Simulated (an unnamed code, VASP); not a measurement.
# AlN in two plane-wave programs, part 3 of 3

Wanted: the spread between two codes on one cell, functional and k mesh. The structure shown comes from an earlier run, which isn't shown and may have moved the atoms alone.

VASP 6.6.1 and the unnamed code.

So far: The starting structure; the unnamed code: elastic constants, LDA, pair 1; VASP: elastic constants, LDA, pair 1; Comparison; the unnamed code: elastic constants, LDA, pair 2.

**6. VASP: elastic constants, LDA, pair 2**

Level of this step: LDA; plane waves and PAW (Al, N) (VASP).

The same cell, functional (in two slightly different forms), mesh and smearing now go to VASP, with its own data sets.

Input file INCAR:

```
SYSTEM = AlN
PREC = Accurate
ENCUT = 600
EDIFF = 1E-08
NELM = 120
ISMEAR = 0
SIGMA = 0.02
LREAL = .FALSE.
ALGO = Normal
GGA = PW92
NBANDS = 14
LORBIT = 11
LWAVE = .FALSE.
LCHARG = .FALSE.
ISIF = 3
IBRION = 6
NFREE = 2
POTIM = 0.015
NSW = 1
LASPH = .TRUE.
GGA_COMPAT = .FALSE.
EFERMI = MIDGAP
KPAR = 2
```

Input file POSCAR:

```
AlN
1.0
    3.0887655775      0.0000000000      0.0000000000
   -1.5443827888      2.6749494565      0.0000000000
    0.0000000000      0.0000000000      4.9432241273
Al N
2 2
Direct
    0.3333333334      0.6666666668      0.9990068712
    0.6666666668      0.3333333334      0.4990068712
    0.3333333334      0.6666666668      0.3809931288
    0.6666666668      0.3333333334      0.8809931288
```

Input file KPOINTS:

```
Automatic mesh
0
Gamma
9 9 4
0 0 0
```

PAW data sets: Al and N (LDA family, release 64).

The run is started by

```bash
mpirun -np 2 vasp_std
```

Numbers of over 12 decimals in the logs are rounded to 6 here.

What it wrote:

```text
[banner, memory and clock lines left out]
running    2 mpi-ranks, on    1 nodes
[...]
[... a notice as in an earlier step ...]

 LDA part: xc-table for (Slater(with rela. corr.)+PW92), standard interpolation
 POSCAR, INCAR and KPOINTS ok, starting setup
[...]
entering main loop
       N       E                     dE             d eps       ncg     rms          rms(c)
DAV:   1     0.479342555277E+02    0.47934E+02   -0.81832E+03  1008   0.115E+03
DAV:   2    -0.341511232584E+02   -0.82085E+02   -0.74726E+02  1384   0.207E+02
DAV:   3    -0.380109468381E+02   -0.38598E+01   -0.38404E+01  1374   0.459E+01
DAV:   4    -0.380344496079E+02   -0.23503E-01   -0.23501E-01  1104   0.435E+00
[...]
DAV:  12    -0.328627101728E+02    0.45236E-06   -0.22862E-06  1260   0.127E-02    0.515E-03
DAV:  13    -0.328627099398E+02    0.23300E-06   -0.11524E-06  1332   0.802E-03    0.896E-04
DAV:  14    -0.328627099423E+02   -0.25688E-08   -0.23051E-08  1144   0.128E-03
   1 F= -.32862710E+02 E0= -.32862710E+02  d E =0.000000E+00
[... from here on, the cycles between the ionic steps are left out ...]
   2 F= -.32850736E+02 E0= -.32850736E+02  d E =0.000000E+00
   3 F= -.32847220E+02 E0= -.32847220E+02  d E =0.000000E+00
  13 F= -.32858933E+02 E0= -.32858933E+02  d E =0.000000E+00
  14 F= -.32860850E+02 E0= -.32860850E+02  d E =0.000000E+00
  15 F= -.32860850E+02 E0= -.32860850E+02  d E =0.000000E+00
  16 F= -.32860194E+02 E0= -.32860194E+02  d E =0.000000E+00
  17 F= -.32860295E+02 E0= -.32860295E+02  d E =0.000000E+00
  18 F= -.32860841E+02 E0= -.32860841E+02  d E =0.000000E+00
  19 F= -.32860841E+02 E0= -.32860841E+02  d E =0.000000E+00
  20 F= -.32860449E+02 E0= -.32860449E+02  d E =0.000000E+00
  21 F= -.32860363E+02 E0= -.32860363E+02  d E =0.000000E+00
 Finite differences progress:
  Degree of freedom:  10/ 10
  Displacement:        2/  2
  Total:              20/ 20
```

Parts of OUTCAR (step 6):

```text
  Total       -0.0033559     -0.0033559      0.2887898      0.0000000      0.0000000      0.0000000
  in kB       -0.1316451     -0.1316451     11.3287387      0.0000000      0.0000000      0.0000000
  external PRESSURE =       3.6884828 kB  Pullay stress =       0.0000000 kB

 POSITION                                       TOTAL-FORCE (eV/Angst)
 -----------------------------------------------------------------------------------
     -0.00000      1.78330      4.93831        -0.000000      0.000000     -0.108939
      1.54438      0.89165      2.46670        -0.000000      0.000000     -0.099245
     -0.00000      1.78330      1.86833         0.000000      0.000000      0.315832
      1.54438      0.89165      4.35495        -0.000000      0.000000     -0.107648
 -----------------------------------------------------------------------------------
    total drift:                               -0.000000     -0.000000     -0.000753

  FREE ENERGIE OF THE ION-ELECTRON SYSTEM (eV)
  ---------------------------------------------------
  free  energy   TOTEN  =       -32.8603626809 eV

  energy  without entropy=      -32.8603626809  energy(sigma->0) =      -32.86036268

[... 3 further parts left out ...]
[key lines of the parts left out:]
E-fermi :   8.3145
```

Levels, forces or a CONTCAR printed for this step are those of its last displaced cell, not of the structure at rest.

**7. Differences**

Both answers:

| quantity | unnamed code | VASP | difference |
| --- | --- | --- | --- |
| C11 (GPa) | 395.8 | 398.6 | -0.72 % |
| C22 (GPa) | 395.8 | 398.6 | -0.72 % |
| C33 (GPa) | 368.9 | 371.7 | -0.76 % |
| C12 (GPa) | 143.6 | 145.9 | -1.62 % |
| C13 (GPa) | 112.1 | 113.6 | -1.32 % |
| C23 (GPa) | 112.1 | 113.6 | -1.32 % |
| C44 (GPa) | 115.6 | 115.6 | +0.00 % |
| C55 (GPa) | 115.6 | 115.6 | +0.00 % |
| C66 (GPa) | 126.1 | 126.4 | -0.20 % |

**8. The unnamed code: elastic constants, LDA, pair 3**

Elastic constants are differences of stresses under small strains, so they test the stress and the mesh. The cell compared in this pair holds 41.03 Å³, against 40.84 Å³ for the pair before.

The structure shown comes from an earlier run, which isn't shown and may have moved the atoms alone.

Input file input.yaml:

```yaml
crystal:
  lattice:
    - [3.0918503883, 0.0, 0.0]
    - [-1.5459251941, 2.6776209809, 0.0]
    - [0.0, 0.0, 4.9562709016]
  atoms:
    - { symbol: Al, position: [0.3333333333, 0.6666666667, -0.0007436429] }
    - { symbol: Al, position: [0.6666666667, 0.3333333333, 0.4992563571] }
    - { symbol: "N", position: [0.3333333333, 0.6666666667, 0.3807436429] }
    - { symbol: "N", position: [0.6666666667, 0.3333333333, 0.8807436429] }
kpoints:
  mp_grid: { grid: [9, 9, 4] }
hamiltonian:
  xc: lda
scf:
  occupations: { method: gaussian, width: 0.02 }
output:
  forces: true
  stress: true
  eigenvalues: true
basis:
  ecutwfc: 290.0
elastic:
  mode: relaxed_ion
  stencil: two_point
```

The run is started by

```bash
dft run input.yaml --threads 4 --pin off --max-ram 8192MiB --backend cpu --events-out ev --progress --plain --runs-dir out
```

What it wrote:

```text
Warning: basis.ecutwfc = 290 eV is below the records' recommended 420 eV, and the density's cutoff is lower with it unless basis.ecutrho_ratio is high enough to keep the records' density cutoff: compare with a run at a higher cutoff
[...]
Crystal: 4 atoms, lattice volume = 41.032 Å³
Basis set: ecut = 290 eV, 463 PW (Γ)
[...]
2.000e-3       0.7081       -1778.8811934       6    6003    494   relax 3 steps, max|allowed force component| 1.78e-6 eV/Å
[...]
δ    σ_23 (GPa)             F (eV)   n_scf  n_hpsi   n_pw
    -2.000e-3      -0.2290       -1778.8818860       6   15832    486   relax 4 steps, max|allowed force component| 2.98e-6 eV/Å
     2.000e-3       0.2290       -1778.8818860       6   15829    486   relax 3 steps, max|allowed force component| 1.13e-5 eV/Å
[key lines of the parts left out:]
SCF converged after 8 iterations
Free energy (F): -1778.882235 eV
Fermi energy:    9.227182 eV
P = ⅓ Tr σ = -0.0038 GPa (-0.038 kbar)
```

Run time: 27 s. Hardware: 4 threads of Arm Neoverse N1, shared host; peak memory 0.33 GiB.

**9. VASP: elastic constants, LDA, pair 3**

The same cell, functional (in two slightly different forms), mesh and smearing now go to VASP, with its own data sets.

INCAR is that of step 6.

Input file POSCAR:

```
AlN
1.0
    3.0918503883      0.0000000000      0.0000000000
   -1.5459251941      2.6776209809      0.0000000000
    0.0000000000      0.0000000000      4.9562709016
Al N
2 2
Direct
    0.3333333334      0.6666666668      0.9992555946
    0.6666666668      0.3333333334      0.4992555946
    0.3333333334      0.6666666668      0.3807444054
    0.6666666668      0.3333333334      0.8807444054
```

KPOINTS is that of step 6.

The run is started by

```bash
mpirun -np 2 vasp_std
```

What it wrote:

```text
[... set-up lines as in an earlier step ...]
 entering main loop
       N       E                     dE             d eps       ncg     rms          rms(c)
DAV:   1     0.488603871307E+02    0.48860E+02   -0.81198E+03  1008   0.115E+03
DAV:   2    -0.339687260103E+02   -0.82829E+02   -0.75840E+02  1394   0.203E+02
DAV:   3    -0.379900016171E+02   -0.40213E+01   -0.40031E+01  1344   0.469E+01
DAV:   4    -0.380140864924E+02   -0.24085E-01   -0.24082E-01  1146   0.443E+00
[...]
DAV:  12    -0.328626564229E+02    0.40858E-06   -0.22440E-06  1272   0.126E-02    0.473E-03
DAV:  13    -0.328626562160E+02    0.20691E-06   -0.10800E-06  1284   0.774E-03    0.985E-04
DAV:  14    -0.328626562172E+02   -0.11843E-08   -0.21044E-08  1174   0.125E-03
   1 F= -.32862656E+02 E0= -.32862656E+02  d E =0.000000E+00
[... from here on, the cycles between the ionic steps are left out ...]
   2 F= -.32847461E+02 E0= -.32847461E+02  d E =0.000000E+00
   3 F= -.32850650E+02 E0= -.32850650E+02  d E =0.000000E+00
  13 F= -.32858891E+02 E0= -.32858891E+02  d E =0.000000E+00
  14 F= -.32860823E+02 E0= -.32860823E+02  d E =0.000000E+00
  15 F= -.32860823E+02 E0= -.32860823E+02  d E =0.000000E+00
  16 F= -.32860006E+02 E0= -.32860006E+02  d E =0.000000E+00
  17 F= -.32860407E+02 E0= -.32860407E+02  d E =0.000000E+00
  18 F= -.32860815E+02 E0= -.32860815E+02  d E =0.000000E+00
  19 F= -.32860815E+02 E0= -.32860815E+02  d E =0.000000E+00
  20 F= -.32860565E+02 E0= -.32860565E+02  d E =0.000000E+00
  21 F= -.32860179E+02 E0= -.32860179E+02  d E =0.000000E+00
 Finite differences progress:
  Degree of freedom:  10/ 10
  Displacement:        2/  2
  Total:              20/ 20
```

OUTCAR, selected parts (step 9):

```text
  Total       -0.2244028     -0.2244028     -0.0056164     -0.0000000      0.0000000      0.0000000
  in kB       -8.7622604     -8.7622604     -0.2193056     -0.0000000      0.0000000      0.0000000
  external PRESSURE =      -5.9146088 kB  Pullay stress =       0.0000000 kB

 POSITION                                       TOTAL-FORCE (eV/Angst)
 -----------------------------------------------------------------------------------
      0.00000      1.78508      4.95258        -0.000000     -0.000000     -0.117053
      1.54593      0.89254      2.47445        -0.000000      0.000000     -0.109452
      0.00000      1.78508      1.87207         0.000000     -0.000000      0.323109
      1.54593      0.89254      4.36521         0.000000     -0.000000     -0.096604
 -----------------------------------------------------------------------------------
    total drift:                               -0.000000     -0.000000     -0.000599

  FREE ENERGIE OF THE ION-ELECTRON SYSTEM (eV)
  ---------------------------------------------------
  free  energy   TOTEN  =       -32.8601785058 eV

  energy  without entropy=      -32.8601785058  energy(sigma->0) =      -32.86017851

[... 1 part as in an earlier step ...]

[... 2 further parts left out ...]
[key lines of the parts left out:]
E-fermi :   8.2407
```

Levels, forces or a CONTCAR printed for this step are those of its last displaced cell, not of the structure at rest.

**10. Comparison**

What differs besides the data sets and the points named for the pairs above, as far as they apply: the cutoff is 290 eV in the unnamed code and 600 eV in VASP; the unnamed code's log warns that its cutoff lies below the recommended one. Total energies have different zeros and are not compared.

Compared:

| quantity | unnamed code | VASP | difference |
| --- | --- | --- | --- |
| C11 (GPa) | 425.8 | 395.8 | +7.59 % |
| C22 (GPa) | 425.8 | 395.8 | +7.59 % |
| C33 (GPa) | 347.7 | 372.5 | -6.64 % |
| C12 (GPa) | 155.8 | 142.7 | +9.12 % |
| C13 (GPa) | 120.7 | 110.2 | +9.55 % |
| C23 (GPa) | 120.7 | 110.2 | +9.55 % |
| C44 (GPa) | 114.5 | 114.9 | -0.34 % |
| C55 (GPa) | 114.5 | 114.9 | -0.34 % |
| C66 (GPa) | 135.0 | 126.5 | +6.72 % |

**11. Outcome**

```
difference in C11 (elastic constants, LDA, pair 1) : -2.7e5 %
difference in C12 (elastic constants, LDA, pair 2) : -1.6 %
difference in C13 (elastic constants, LDA, pair 3) : 9.5 %
```

What this shows: The difference in C11 is -2.7e5 % (elastic constants, LDA, pair 1), beyond the 5 % picked in this series as the mark of a large difference. What causes the difference of the elastic constants, LDA, pair 1 pair stays open here. What causes the difference of the elastic constants, LDA, pair 3 pair stays open here; the unnamed code's own log doubts the convergence of this run. 2 further pairs of this series are not shown here. How closely two codes agree says nothing of how well the functional describes the real material.

**Rerun: too coarse a k mesh for elastic constants**

The run discussed here is from an earlier part, so its input isn't shown above.

The elastic constants of VASP's elastic run of AlN at LDA with a volume of 16.46 Å³ an atom come from the Γ point alone. They are small differences of stresses, which magnify any error of sampling. VASP doesn't warn of that. The tensor has a negative eigenvalue, which would make the crystal mechanically unstable.

Below, "first run" is VASP's elastic run of AlN at LDA with a volume of 16.46 Å³ an atom, whose input and log are not printed here. The reruns have denser meshes. The cell needs mending first: a single point on a 12×12×14 mesh shows a stress of up to 31.4 GPa on it. It is relaxed there (ISIF = 3; 3 runs), which takes its volume from 16.46 to 9.54 Å³ an atom, and the series runs on that cell. The relaxation frees the cell's shape and the atoms too, within their symmetry. So the new constants are those of the relaxed structure (space group No. 194), which lies 1.291 eV an atom below the first run's on that mesh, and needn't be the material's lowest. Changes from the first run's INCAR to the rerun's:

```diff
+KPAR = 2
```

The rerun's KPOINTS:

```
Automatic mesh
0
Gamma
12 12 8
0 0 0
```

KPAR sets how the ranks divide the work, and VASP may round the number of bands up to suit it. The runs side by side:

| run | k mesh | volume (Å³/atom) | C11 (GPa) | C33 (GPa) | C12 (GPa) | C66 (GPa) |
| --- | --- | --- | --- | --- | --- | --- |
| first run | 1×1×1 | 16.46 | 2.1 | 1058.2 | 20.1 | -9.0 |
| the same again | 1×1×1 | 16.46 | 2.1 | 1058.2 | 20.1 | -9.0 |
| test | 8×8×6 | 9.54 | 371.2 | 332.1 | 205.5 | 82.9 |
| rerun | 12×12×8 | 9.54 | 371.2 | 332.1 | 205.5 | 82.9 |

The last two rows agree within 0.1 GPa, so the tabulated values have converged to about that. The first run was on 2 MPI ranks of Intel Xeon at 3.10GHz (Skylake/Cascade Lake), shared host. The later ones used another build of VASP 6.6.1, on AMD EPYC (Zen 4) in virtual machines on shared hosts.

C11 goes from 2.1 to 371.2 GPa, C33 goes from 1058.2 to 332.1 GPa, C12 goes from 20.1 to 205.5 GPa and C66 goes from -9.0 to 82.9 GPa. The rerun's tensor is that of a stable crystal, so the instability came from the set-up. The first constants, modes and cell are no properties of AlN. The unnamed code's run of that pair had the same setting and wasn't repeated, so the pair only shows how the two programs differ on such a set-up.

[Lines on the potential files, build, host, timing and source positions are cut from VASP's logs without a mark.]

[Logs are printed without paths, hosts, clocks, repeated set-up lines and the standing remarks that a program may print on its own settings, such as how far it seeks lower states.]

[Hosts, paths, dates, database ids (printed as entryN), source tags and the programs' standing remarks are cut or masked in the printed files.]

[VASP runs that did not converge can be left out without a line of their own.]
